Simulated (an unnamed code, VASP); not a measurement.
# ZnW (W-Zn-Zn-W stack, (100) layers): VASP beside the unnamed code

Aim: how closely do two programs agree when they are given the same cell, functional and k mesh? The cell is taken from a series of runs on this material, whose earlier steps may have relaxed, scaled, displaced or heated it; both programs get it as it stands.

Method: plane waves, with VASP 6.6.1 beside it; PBE, in the unnamed code.

**1. The starting structure**

The cell holds 4 atoms: 2 W and 2 Zn. Cell: a = 2.776 Å, b = 2.776 Å, c = 16.889 Å, α = 90.0°, β = 90.0°, γ = 90.0°. It derives from ZnW. Vacuum lies along c.

**2. VASP: single point, PBE**

A single point takes one fixed geometry, so differences don't come from the geometry; what else differs is listed under the comparison.

Lines of VASP's logs that name or quote its potential files are left out.

INCAR

```
SYSTEM = ZnW
PREC = Accurate
ENCUT = 520
EDIFF = 1E-06
NELM = 120
ISMEAR = 0
SIGMA = 0.1
LREAL = .FALSE.
ALGO = Normal
GGA = PE
NBANDS = 24
LASPH = .TRUE.
LORBIT = 11
LWAVE = .FALSE.
LCHARG = .FALSE.
ISIF = 2
LDIPOL = .TRUE.
IDIPOL = 3
DIPOL = 0.5 0.5 0.5
LVHAR = .TRUE.
GGA_COMPAT = .FALSE.
NELMDL = -8
```

POSCAR

```
ZnW
1.0
    2.7759600000      0.0000000000      0.0000000000
    0.0000000000      2.7759600000      0.0000000000
    0.0000000000      0.0000000000     16.8887000000
W Zn
2 2
Direct
    1.0000000000      0.0000000000      0.3256616200
    0.5000000000      0.5000000000      0.6743383800
    0.5000000000      0.5000000000      0.4418872100
    1.0000000000      0.0000000000      0.5581127900
```

KPOINTS

```
Automatic mesh
0
Gamma
6 6 1
0 0 0
```

The projector-augmented-wave data sets are W and Zn (PBE family, release 64).

Run with:

```bash
$ mpirun -np 1 vasp_std
```

Numbers of over 12 decimals in the logs are rounded to 6 here.

Output:

```text
[banner, memory and clock lines left out]
running    1 mpi-ranks, on    1 nodes
 distrk:  each k-point on    1 cores,    1 groups
 distr:  one band on    1 cores,    1 groups

 POSCAR found type information on POSCAR W Zn
 POSCAR found :  2 types and       4 ions
 LDA part: xc-table for (Slater+PW92), standard interpolation
 POSCAR, INCAR and KPOINTS ok, starting setup
 FFT: planning ... GRIDC
 FFT: planning ... GRID_SOFT
 FFT: planning ... GRID
 WAVECAR not read
 entering main loop
       N       E                     dE             d eps       ncg     rms          rms(c)
DAV:   1     0.205034384518E+03    0.20503E+03   -0.16714E+04   480   0.156E+03
DAV:   2    -0.646053333565E+01   -0.21149E+03   -0.20468E+03   544   0.348E+02
DAV:   3    -0.251539289166E+02   -0.18693E+02   -0.18339E+02   656   0.107E+02
DAV:   4    -0.256038294267E+02   -0.44990E+00   -0.44803E+00   520   0.155E+01
DAV:   5    -0.256153576671E+02   -0.11528E-01   -0.11508E-01   712   0.190E+00
DAV:   6    -0.256155585623E+02   -0.20090E-03   -0.20087E-03   560   0.255E-01
DAV:   7    -0.256155671667E+02   -0.86044E-05   -0.86041E-05   728   0.365E-02
DAV:   8    -0.256155673659E+02   -0.19922E-06   -0.19905E-06   424   0.493E-03    0.190E+01
DAV:   9    -0.242455639431E+02    0.13700E+01   -0.30893E+00   616   0.311E+01    0.106E+01
DAV:  10    -0.239714305472E+02    0.27413E+00   -0.19726E+00   584   0.115E+01    0.177E+00
DAV:  11    -0.239375817140E+02    0.33849E-01   -0.29266E-01   680   0.817E+00    0.975E-01
DAV:  12    -0.239335290899E+02    0.40526E-02   -0.27722E-02   552   0.177E+00    0.512E-01
DAV:  13    -0.239312229966E+02    0.23061E-02   -0.73006E-03   624   0.630E-01    0.602E-02
DAV:  14    -0.239311448925E+02    0.78104E-04   -0.66251E-04   592   0.296E-01    0.320E-02
DAV:  15    -0.239311018045E+02    0.43088E-04   -0.12942E-04   520   0.852E-02    0.334E-02
DAV:  16    -0.239310831123E+02    0.18692E-04   -0.39387E-05   576   0.493E-02    0.818E-03
DAV:  17    -0.239311153955E+02   -0.32283E-04   -0.24198E-05   536   0.315E-02    0.107E-02
DAV:  18    -0.239311547730E+02   -0.39378E-04   -0.67568E-06   472   0.164E-02    0.571E-03
DAV:  19    -0.239311745223E+02   -0.19749E-04   -0.16466E-06   336   0.499E-03    0.219E-03
DAV:  20    -0.239311868098E+02   -0.12288E-04   -0.20077E-06   328   0.519E-03    0.229E-03
DAV:  21    -0.239311880288E+02   -0.12190E-05   -0.23513E-07   264   0.398E-03    0.398E-04
DAV:  22    -0.239311883159E+02   -0.28703E-06   -0.59877E-08   272   0.121E-03
   1 F= -.23931188E+02 E0= -.23925815E+02  d E =-.107459E-01
```

Parts of OUTCAR (step 2):

```text
ion  position               nearest neighbor table
   1  0.000  0.000  0.326-   3 2.78   3 2.78   3 2.78   3 2.78
   2  0.500  0.500  0.674-   4 2.78   4 2.78   4 2.78   4 2.78
   3  0.500  0.500  0.442-   4 2.78   4 2.78   4 2.78   4 2.78   1 2.78   1 2.78   1 2.78   1 2.78

  LATTYP: Found a simple tetragonal cell.
 ALAT       =     2.7759600000
 C/A-ratio  =     6.0839133129

 Subroutine GETGRP returns: Found 16 space group operations
 (whereof  8 operations were pure point group operations)

The static configuration has the point symmetry C_4v.
 The point group associated with its full space group is D_4h.

 Found     10 irreducible k-points:

   k-points           NKPTS =     10   k-points in BZ     NKDIM =     10   number of bands    NBANDS=     24

   dimension x,y,z NGX =    24 NGY =   24 NGZ =  126
   dimension x,y,z NGXF=    48 NGYF=   48 NGZF=  252

   ENCUT  =  520.0 eV  38.22 Ry    6.18 a.u.   5.16  5.16 31.40*2*pi/ulx,y,z

   NELECT =      36.0000    total number of electrons

 k-points in reciprocal lattice and weights: Automatic mesh
   0.00000000  0.00000000  0.00000000       0.028
   0.16666667  0.00000000  0.00000000       0.111
   0.33333333  0.00000000  0.00000000       0.111
   0.50000000  0.00000000  0.00000000       0.056
   0.16666667  0.16666667  0.00000000       0.111
   0.33333333  0.16666667  0.00000000       0.222
   0.50000000  0.16666667  0.00000000       0.111
   0.33333333  0.33333333  0.00000000       0.111
   0.50000000  0.33333333  0.00000000       0.111
   0.50000000  0.50000000  0.00000000       0.028

 dipolmoment           0.000000      0.000000     -0.000000 electrons x Angstroem

 average (electrostatic) potential at core
       1 -45.9463       2 -45.9463       3 -39.9391       4 -39.9391

 E-fermi :  -0.0493

 k-point     1 :       0.0000    0.0000    0.0000
  band No.  band energies     occupation
    ...
     14      -3.2038      2.00000
     15      -3.2019      2.00000
     16      -3.1436      2.00000
     17      -0.9768      2.00000
     18      -0.4863      2.00000
     19       0.4447      0.00000
     20       1.8424      0.00000
     21       1.8424      0.00000
     22       1.9102      0.00000
     23       1.9102      0.00000
    ...

 k-point     2 :       0.1667    0.0000    0.0000
  band No.  band energies     occupation
    ...
     15      -2.6016      2.00000
     16      -2.3370      2.00000
     17      -0.8223      2.00000
     18      -0.7964      2.00000
     19      -0.4974      2.00000
     20       1.7539      0.00000
     21       1.9937      0.00000
     22       2.0417      0.00000
     23       2.8005      0.00000
     24       2.9374      0.00000

 k-point     3 :       0.3333    0.0000    0.0000
  band No.  band energies     occupation
    ...
     14      -3.1423      2.00000
     15      -2.3570      2.00000
     16      -1.6343      2.00000
     17      -0.7897      2.00000
     18      -0.6470      2.00000
     19       0.2716      0.00001
     20       1.5330      0.00000
     21       1.5442      0.00000
     22       1.5994      0.00000
     23       2.3290      0.00000
    ...

  Total       -9.0942224     -9.0942224      0.1295613      0.0000000      0.0000000      0.0000000
  in kB     -111.9575858   -111.9575858      1.5950088      0.0000000      0.0000000      0.0000000
  external PRESSURE =     -74.1067210 kB  Pullay stress =       0.0000000 kB

  energy-cutoff  :      520.00
  volume of cell :      130.14
      direct lattice vectors                 reciprocal lattice vectors
     2.775960000  0.000000000  0.000000000     0.360235738  0.000000000  0.000000000
     0.000000000  2.775960000  0.000000000     0.000000000  0.360235738  0.000000000
     0.000000000  0.000000000 16.888700000     0.000000000  0.000000000  0.059211189

 POSITION                                       TOTAL-FORCE (eV/Angst)
 -----------------------------------------------------------------------------------
      0.00000      0.00000      5.50000         0.000000      0.000000      0.017321
      1.38798      1.38798     11.38870         0.000000     -0.000000     -0.017321
      1.38798      1.38798      7.46290         0.000000      0.000000     -0.126990
      0.00000      0.00000      9.42580         0.000000     -0.000000      0.126990
 -----------------------------------------------------------------------------------
    total drift:                                0.000000      0.000000      0.000000

  FREE ENERGIE OF THE ION-ELECTRON SYSTEM (eV)
  ---------------------------------------------------
  free  energy   TOTEN  =       -23.9311883159 eV

  energy  without entropy=      -23.9204424429  energy(sigma->0) =      -23.92581538

 vacuum level on the upper side and lower side of the slab         5.242         5.242

 total charge
# of ion       s       p       d       tot
------------------------------------------
    1        0.614   0.425   3.944   4.982
    2        0.614   0.425   3.944   4.982
    3        0.583   0.524   9.726  10.833
    4        0.583   0.524   9.726  10.833
--------------------------------------------------
tot          2.393   1.896  27.340  31.629

[... 3 further parts left out ...]
```

The run ends at a pressure of -7.41 GPa, with forces up to 0.13 eV/Å.

**3. The unnamed code: single point, PBE**

The unnamed code runs on its PAW soft_1 files.

The same cell, functional, mesh and smearing now go to the unnamed code, which takes its cutoff from its data sets.

input.yaml

```yaml
crystal:
  lattice:
    - [2.77596, 0.0, 0.0]
    - [0.0, 2.77596, 0.0]
    - [0.0, 0.0, 16.8887]
  atoms:
    - { symbol: W, position: [0.0, 0.0, 0.32566162] }
    - { symbol: Zn, position: [0.5, 0.5, 0.44188721] }
    - { symbol: Zn, position: [0.0, 0.0, 0.55811279] }
    - { symbol: W, position: [0.5, 0.5, 0.67433838] }
  periodic: [true, true, false]
kpoints:
  mp_grid: { grid: [6, 6, 1] }
hamiltonian:
  xc: pbe
  pseudopotentials: { kind: paw, paw: { folder: soft_1 } }
scf:
  occupations: { method: gaussian, width: 0.1 }
output:
  forces: true
  stress: true
  eigenvalues: true
```

Run with:

```bash
$ dft run input.yaml --threads 4 --pin off --max-ram 12288MiB --backend cpu --events-out ev --progress --plain --runs-dir out
```

Output:

```text
Warning: crystal.periodic: the lattice vector that does not repeat stood 0.000° off the slab's normal, 16.889 Å along it as the deck builds it. The run solves the slab on a vector along the normal, 35.577 Å long, with every atom where it was (on the deck's vector they left 11.00 Å outside them, and the widest stretch free of ions among them is 1.96 Å). A fractional position that the run reports is one of the run's ce [...]
crystal.periodic: the lattice vector that does not repeat stood 0.000° off the slab's normal, 16.889 Å along it as the deck builds it. The run solves the slab on a vector along the normal, 35.577 Å long, with every atom where it was (on the deck's vector they left 11.00 Å outside them, and the widest stretch free of ions among them is 1.96 Å). A fractional position that the run reports is one of the run's cell, which [...]
Engine: dft, aarch64-unknown-linux-gnu
Pseudopotentials: kind: paw
Pseudopotential: W, paw, valence charge 14, recommended cutoff 420 eV (normal), soft_1/W.paw
Pseudopotential: Zn, paw, valence charge 12, recommended cutoff 420 eV (normal), soft_1/Zn.paw
Functional definition: PBE
  parameter kappa = 0.804
  parameter beta = 0.066725
  exchange = pbe_x(kappa = kappa, mu = beta*pi^2/3)
  correlation = pbe_c(beta = beta)
Crystal: 4 atoms, lattice volume = 274.158 Å³
Basis set: ecut = 420 eV, 5475 PW (Γ), exchange–correlation on 40×40×480 points (8 copies of the dense FFT grid, shifted against one another)
Bands: 32, of which v1, the nominal top of the filled ones, is band 26 counted from 1 (25 counted from 0)
Symmetry: 16 space group operations
Space group: P4/nmm (ITA 129), of the structure as read, at distance tolerance 6.5e-5 Å
k-points: 10 of 36
Non-local potential: W, projectors of the file, l = 0: 3, l = 1: 2, l = 2: 2, l = 3: 1
Non-local potential: Zn, projectors of the file, l = 0: 2, l = 1: 2, l = 2: 3, l = 3: 1
PAW form: soft (Blöchl's): semilocal exchange-correlation on the pseudo side does not see the compensation charge
PAW one-centre angular grid: W, 590 points (default); XC on 64 Gauss nodes
PAW one-centre angular grid: Zn, 590 points (default); XC on 64 Gauss nodes
Initial density: superposition of atomic densities (neutral atoms: chi_scale 0, normalization atom)
Initial wavefunctions: pseudopotential atomic-orbital guess
Functional: x = pbe(κ = 0.804, μ = 0.219515), c = pbe(β = 0.066725)
SCF iter   1: F=—  HF=-27407.035393 eV  |F-HF|=—  |Δ(HF+E_count)|=         —  Δρ=3.58e-2  dr2=6.14e0  ethr=3.10e-3  ⟨swp⟩=15.9  Hψ=2673  notcnv=0
preconditioner: auto → LDOS  [insulator: Δε(μ)=0.167 eV  Ē_g=6.071 eV  σ=0.100 eV  W_gap=0.69  n_scr=22 (ndim 8)  ℏωp=13.5 eV  f_vac=0.704  D(μ)=2.36/eV (n_scr^D=14)  ε∞_Penn≈5.9  β→1.0]
SCF iter   2: F=—  HF=-27406.756413 eV  |F-HF|=—  |Δ(HF+E_count)|=   2.79e-1  Δρ=3.67e-2  dr2=3.32e0  ethr=3.10e-3  ⟨swp⟩=5.0  Hψ=1024  notcnv=0  defer=10
SCF iter   3: F=—  HF=-27405.712687 eV  |F-HF|=—  |Δ(HF+E_count)|=    1.04e0  Δρ=9.96e-3  dr2=1.90e-1  ethr=3.10e-3  ⟨swp⟩=3.5  Hψ=851  notcnv=0  defer=16
SCF iter   4: F=—  HF=-27405.663093 eV  |F-HF|=—  |Δ(HF+E_count)|=   4.96e-2  Δρ=2.69e-3  dr2=2.21e-2  ethr=3.65e-4  ⟨swp⟩=3.0  Hψ=789  notcnv=0  defer=15
SCF iter   5: F=—  HF=-27405.659276 eV  |F-HF|=—  |Δ(HF+E_count)|=   3.82e-3  Δρ=8.03e-4  dr2=1.19e-3  ethr=4.24e-5  ⟨swp⟩=2.7  Hψ=646  notcnv=0  defer=15
SCF iter   6: F=—  HF=-27405.660461 eV  |F-HF|=—  |Δ(HF+E_count)|=   1.18e-3  Δρ=4.76e-4  dr2=3.73e-4  ethr=2.30e-6  ⟨swp⟩=3.2  Hψ=738  notcnv=0  defer=15
SCF iter   7: F=—  HF=-27405.660546 eV  |F-HF|=—  |Δ(HF+E_count)|=   8.51e-5  Δρ=8.99e-5  dr2=2.16e-5  ethr=7.17e-7  ⟨swp⟩=3.1  Hψ=633  notcnv=0  defer=15
SCF iter   8: F=—  HF=-27405.660511 eV  |F-HF|=—  |Δ(HF+E_count)|=   3.44e-5  Δρ=1.91e-5  dr2=8.00e-7  ethr=4.16e-8  ⟨swp⟩=3.3  Hψ=689  notcnv=0  defer=15
SCF iter   9: F=-27405.660514 eV  HF=-27405.660513 eV  |F-HF|=2.25e-7  |Δ(HF+E_count)|=   2.23e-6  Δρ=5.37e-6  dr2=5.60e-8  ethr=1.92e-10  ⟨swp⟩=19.6  Hψ=2587  notcnv=0
SCF 1 converged in 9 iterations: F = -27405.660514 eV  dr2 = 5.60e-8
  greatest PAW one-centre occupation: 0.999 electrons in one spin orbital (limit 2), on the W atom at site 3 (counted from 0), in its partial waves of l = 0
SCF converged after 9 iterations
Free energy (F): -27405.660514 eV
Harris-Foulkes:  -27405.660513 eV  (|F-HF|=2.25e-7)
Internal energy: -27405.649827 eV  (E = F + TS)
E sigma→0 (E₀):  -27405.655170 eV
Entropy (-TS):   -0.010687 eV (-2.672 meV/atom)
Fermi energy:    -5.270552 eV
--- Per-component energies (eV) ---
  E_band       = -1225.815044
  E_kinetic    = 1127.699356
  E_local      = -202956.282051  (includes V_loc(G=0)·N_el)
  E_nonlocal   = 1583.698903
  E_hartree    = 100366.513323
  E_xc         = -686.288428
  E_vxc        = -556.875720  (∫ρ·V_xc dr)
  E_paw        = -20946.161579  (= ΣΔE_a)
  E_vpaw       = -1157.048824  (= ΣTr[D̂ρ^β])
  E_aug_tail   = -0.000197  (compensation charges beyond the density's cutoff)
  E_ewald      = 94105.170847
  E_smearing   = -0.010687  (= −TS)
  E_closure    = 0.000000  (closes the sum)
  Σ components = -27405.660514   (vs F -27405.660514, Δ=0.00e0)
--- Forces (eV/Å), atoms counted from 1 ---
  atom   1  W      0.00000000     0.00000000    -0.01889458
  atom   2  Zn     0.00000000     0.00000000    -0.07216323
  atom   3  Zn     0.00000000     0.00000000     0.07216323
  atom   4  W      0.00000000     0.00000000     0.01889458
  max |Σ_I F_I| component: 0.00e0 eV/Å
--- 2D stress c σ (N/m, compression-positive) ---
      -17.922472       0.000000       0.000000
        0.000000     -17.922472       0.000000
        0.000000       0.000000       0.000000
  P = ½ c Tr σ = -17.9225 N/m
--- Band table (eV; the first three rows and the last of 10) ---
  k-point 0: bands = [... 22 lower, -8.4480, -8.3829, -6.2061, -5.7335, -4.8189, -3.3614, -3.3614, -3.2901, ... 2 higher]
  k-point 1: bands = [... 22 lower, -7.8431, -7.5769, -6.0589, -6.0355, -5.7271, -3.4741, -3.2078, -3.1574, ... 2 higher]
  k-point 2: bands = [... 22 lower, -7.5985, -6.8654, -6.0298, -5.8835, -4.9450, -3.6859, -3.6741, -3.6363, ... 2 higher]
  k-point 9: bands = [... 22 lower, -6.9256, -6.9256, -4.4859, -4.4859, -3.5321, -3.5321, -2.2355, -2.2355, ... 2 higher]
```

Run time: 2.8 s. Hardware: 4 threads of Arm Neoverse V1, shared host; peak memory 0.63 GiB.

**4. Differences**

Known differences besides the potentials themselves: the unnamed code cuts the interaction across the vacuum, VASP repeats the sheet with a dipole correction (LDIPOL); the data sets hold 52 valence electrons in the unnamed code (on its PAW soft_1 files) and 36 in VASP; the cutoff is 420 eV in the unnamed code and 520 eV in VASP. Total energies have different zeros and are not compared.

Forces (eV/Å; atoms numbered as in POSCAR):

```tsv
atom	unnamed code x, y, z	VASP x, y, z
W1	0.000, 0.000, -0.019	0.000, 0.000, 0.017
W2	0.000, 0.000, 0.019	0.000, 0.000, -0.017
Zn3	0.000, 0.000, -0.072	0.000, 0.000, -0.127
Zn4	0.000, 0.000, 0.072	0.000, 0.000, 0.127
```

The forces differ by 27 meV/Å r.m.s., which is 51.3 % of the r.m.s. force of 0.052 eV/Å (both taken over all components). Where the cell holds vacuum, a pressure given here is an average over it and none of the material.

**5. Further runs**

Further runs change the set-up of one program: the unnamed code's method, potentials or start, or VASP's data sets, cutoff or form of LDA. The table gives that difference for each run.

```tsv
run	r.m.s. force difference (meV/Å)
as above	27
VASP with the data sets W_sv and Zn and a cutoff of 400 eV	9.7
```

**6. Outcome**

| Item | Value |
| --- | --- |
| r.m.s. force difference (single point, PBE) | 27 meV/Å |

In words: The r.m.s. force difference is 27 meV/Å (single point, PBE), beyond the 12 meV/Å picked in this series as the mark of a large difference. The data sets hold unlike numbers of valence electrons (52 in the unnamed code and 36 in VASP), so part of the differences may come from the potentials. Single point, PBE, VASP with the data sets W_sv and Zn and a cutoff of 400 eV: r.m.s. force difference goes from 27 to 9.7 meV/Å. Such differences can come from data sets, numerical settings and the points named under the comparisons, not from the functional's error against experiment.

[Lines on the potential files, build, host, timing and source positions are cut from VASP's logs without a mark.]

[Logs are printed without paths, hosts, clocks, repeated set-up lines and the standing remarks that a program may print on its own settings, such as how far it seeks lower states.]

[Hosts, paths, dates, database ids (printed as entryN), source tags and the programs' standing remarks are cut or masked in the printed files.]
